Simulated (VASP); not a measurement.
Crystal: MgO.

```
CELL_PARAMETERS angstrom
0.00000 2.13515 2.13515
2.13515 0.00000 2.13515
2.13515 2.13515 0.00000
ATOMIC_POSITIONS crystal
Mg 0.00000 0.00000 0.00000
O 0.50878 0.50878 0.49122
```

This cell differs from its parent crystal: all O atoms moved +0.037 Å, as atom 2 along Cartesian [0 0 1].

Base run:

- Program: VASP 6.6.1
- Functional: LDA
- Potentials or basis: VASP PAW LDA potentials, release 64 (Mg, O)
- Cutoff: 520 eV
- k mesh: 10 × 10 × 10
- Occupations: gaussian, width 0.05 eV
- Spin: no spin polarisation

Its results: band gap on the k mesh 4.27 eV, direct; pressure -13.1 GPa; largest force 0.154 eV/Å.

Problem. The run is repeated on the same cell with these changes: potentials or basis from VASP PAW LDA potentials, release 64 (Mg, O) to VASP PAW LDA potentials, release 64 (Mg_sv, O); cutoff from 520 eV to 600 eV; further incar settings from ALGO = Normal; EDIFF = 1e-07; NBANDS = 11 to ALGO = Normal; EDIFF = 1e-06; NBANDS = 15; valence electrons from 8 to 16. What comes out?

Solution. Band gap on the k mesh 4.29 eV, direct; pressure -11.3 GPa; largest force 0.157 eV/Å.

Caveats: the cutoff is under 1.25 times the usual one of these potentials, so pressure, stress and relaxed cells hold a basis-set (Pulay) error (some runs).


Follow-up:

There is a fault in the input of one of the VASP runs behind these results (MgO, LDA, 10×10×10 mesh, Mg_sv). ENCUT = 600 eV leaves little margin over the default cutoff (ENMAX) of the Mg_sv potential. An incomplete basis shows most in the stress, where it acts as a false pressure (Pulay stress), and so also in a relaxed cell. The usual choice for stresses is about 1.3 times the largest ENMAX.

The run was repeated with this line in the INCAR, all else as before:

```
ENCUT = 650
```

|  | first run | second run |
| --- | --- | --- |
| pressure (GPa) | -11.33 | -11.67 |
| gap on the k mesh (eV) | 4.29 | 4.29 |
| largest force on an atom (eV/Å) | 0.157 | 0.157 |

With the change the pressure falls by 0.34 GPa. As far as this setting goes, the second run's values are the better ones. The other settings and the input cell are as before, and weren't tested.

Both runs used VASP 6.6.1, the later one in a build with local bug fixes that don't change this comparison. The second took 13 s on one core of an Intel Xeon 6975P-C, on a shared host.

The runs were launched with `mpirun -np 1 vasp_std > vasp.out`.
